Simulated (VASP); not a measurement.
Set up this calculation in VASP 6.6.1, as the native input.

| Property | Result |
| --- | --- |
| Task | G0W0 quasiparticle levels |
| Functional | PBE |
| Potentials or basis | VASP PAW PBE potentials, release 64 (Pb_d_GW, O_GW) |
| Cutoff | 500 eV |
| k mesh | 4 × 4 × 4 |
| Occupations | gaussian, width 0.01 eV |
| Spin | no spin polarisation |
| Dipole correction | no |
| GW scheme | G0W0 |
| GW iterations | 1 |
| Cutoff of the response function | 80 |
| Frequency points | 48 |
| Empty bands | 60 |
| Further INCAR settings | ALGO = EVGW0; EDIFF = 1e-08; NBANDS = 71 |

Crystal: PbO.

```
CELL_PARAMETERS angstrom
0.00000 2.60652 2.60652
2.60652 0.00000 2.60652
2.60652 2.60652 0.00000
ATOMIC_POSITIONS crystal
Pb 0.00000 0.00000 0.00000
O 0.50000 0.50000 0.50000
```

The input as run:

POSCAR

```
PbO
1.0
    0.0000000000      2.6065174968      2.6065174968
    2.6065174968      0.0000000000      2.6065174968
    2.6065174968      2.6065174968      0.0000000000
Pb O
1 1
Direct
    0.0000000000      0.0000000000      0.0000000000
    0.5000000000      0.5000000000      0.5000000000
```

INCAR.step1

```
PREC     = Accurate       # precision mode
ENCUT    = 500            # plane-wave cutoff, eV
EDIFF    = 1E-8           # SCF threshold, eV
ISMEAR   = 0              # smearing method
SIGMA    = 0.01           # smearing width, eV
LREAL    = F              # projectors in reciprocal space
LASPH    = T              # aspherical terms in the spheres
NELM     = 100            # most SCF steps
ALGO     = Normal         # electronic algorithm
LWAVE    = T              # write WAVECAR
LCHARG   = F              # write CHGCAR
GGA      = PE             # functional
```

INCAR.step2

```
PREC     = Accurate       # precision mode
ENCUT    = 500            # plane-wave cutoff, eV
EDIFF    = 1E-8           # SCF threshold, eV
ISMEAR   = 0              # smearing method
SIGMA    = 0.01           # smearing width, eV
LREAL    = F              # projectors in reciprocal space
LASPH    = T              # aspherical terms in the spheres
NELM     = 1              # most SCF steps
ALGO     = Exact          # electronic algorithm
LWAVE    = T              # write WAVECAR
LCHARG   = F              # write CHGCAR
GGA      = PE             # functional
NBANDS   = 71             # bands
LOPTICS  = T              # frequency-dependent dielectric function
ISTART   = 1
```

INCAR.step3

```
PREC     = Accurate       # precision mode
ENCUT    = 500            # plane-wave cutoff, eV
EDIFF    = 1E-8           # SCF threshold, eV
ISMEAR   = 0              # smearing method
SIGMA    = 0.01           # smearing width, eV
LREAL    = F              # projectors in reciprocal space
LASPH    = T              # aspherical terms in the spheres
ALGO     = EVGW0          # electronic algorithm
LWAVE    = F              # write WAVECAR
LCHARG   = F              # write CHGCAR
GGA      = PE             # functional
NELMGW   = 1            
NBANDS   = 71             # bands
ENCUTGW  = 80.0           # cutoff of the response function
NOMEGA   = 48             # frequency points
PRECFOCK = Fast         
ISTART   = 1            
NBANDSGW = 19
```

KPOINTS

```
Automatic mesh
0
Gamma
  4 4 4
```

Potentials or basis: VASP PAW PBE potentials, release 64 (Pb_d_GW, O_GW).

Command:

```sh
$ cat potpaw_PBE.64/Pb_d_GW/POTCAR potpaw_PBE.64/O_GW/POTCAR > POTCAR
$ cp INCAR.step1 INCAR
$ mpirun -np 1 vasp_std > vasp.out
$ cp INCAR.step2 INCAR
$ mpirun -np 1 vasp_std > vasp.out
$ cp INCAR.step3 INCAR
$ mpirun -np 1 vasp_std > vasp.out
```

It gave:

```
Quasiparticle gap                                   : 1.18 eV
Least direct quasiparticle gap                      : 1.18 eV
Band gap of the starting levels on the mesh         : 0.50 eV
Least direct gap of the starting levels on the mesh : 0.50 eV
```

Caveat: the k points lie up to 0.52 Å⁻¹ apart; screening cutoff and mesh are small and nothing is extrapolated, so the quasiparticle values aren't converged; spin-orbit coupling is left out, which moves the levels of the heavy elements.

Wall time 66 s on 1 thread of Intel(R) Xeon(R) 6975P-C (Granite Rapids), on a shared host, peak memory 0.33 GiB.

A closer look at the VASP input:

There is a warning in the output of the VASP run above:

```
Automatic setting of frequency mesh for GW failed. Frequency mesh
properly not suitable for determining QP energies. Consider
increasing number of kpoints.
```

The frequency grid, with NOMEGA = 48 and OMEGAMAX left to VASP, is too coarse for a Kohn–Sham gap of 0.50 eV. The warning speaks of k-points, but it appears when OMEGAMAX/NOMEGA is more than about half the Kohn–Sham gap, and a denser frequency grid ends it on the same k mesh.

The run was repeated with these lines in the INCAR, and nothing else changed:

```
NOMEGA = 144
OMEGAMAX = 30
```

The warning no longer appears. A third run, with NOMEGA = 240, tests whether that is enough.

|  | first run | second run | third run |
| --- | --- | --- | --- |
| quasiparticle gap (eV) | 1.18 | 0.83 | 0.82 |
| least direct quasiparticle gap (eV) | 1.18 | 1.02 | 1.01 |

The coarse grid made the gap 0.35 eV wider than the second run's. Refining further moves it by only 0.01 eV, so about 0.82 eV is the value to keep from these settings. The k mesh, the bands and the response cutoff are unchanged, so this says nothing about their convergence.

All runs used VASP 6.6.1, the later ones in a build with local bug fixes that don't change this comparison. The second took 90 s on one core of an Intel Xeon 6975P-C, on a shared host.
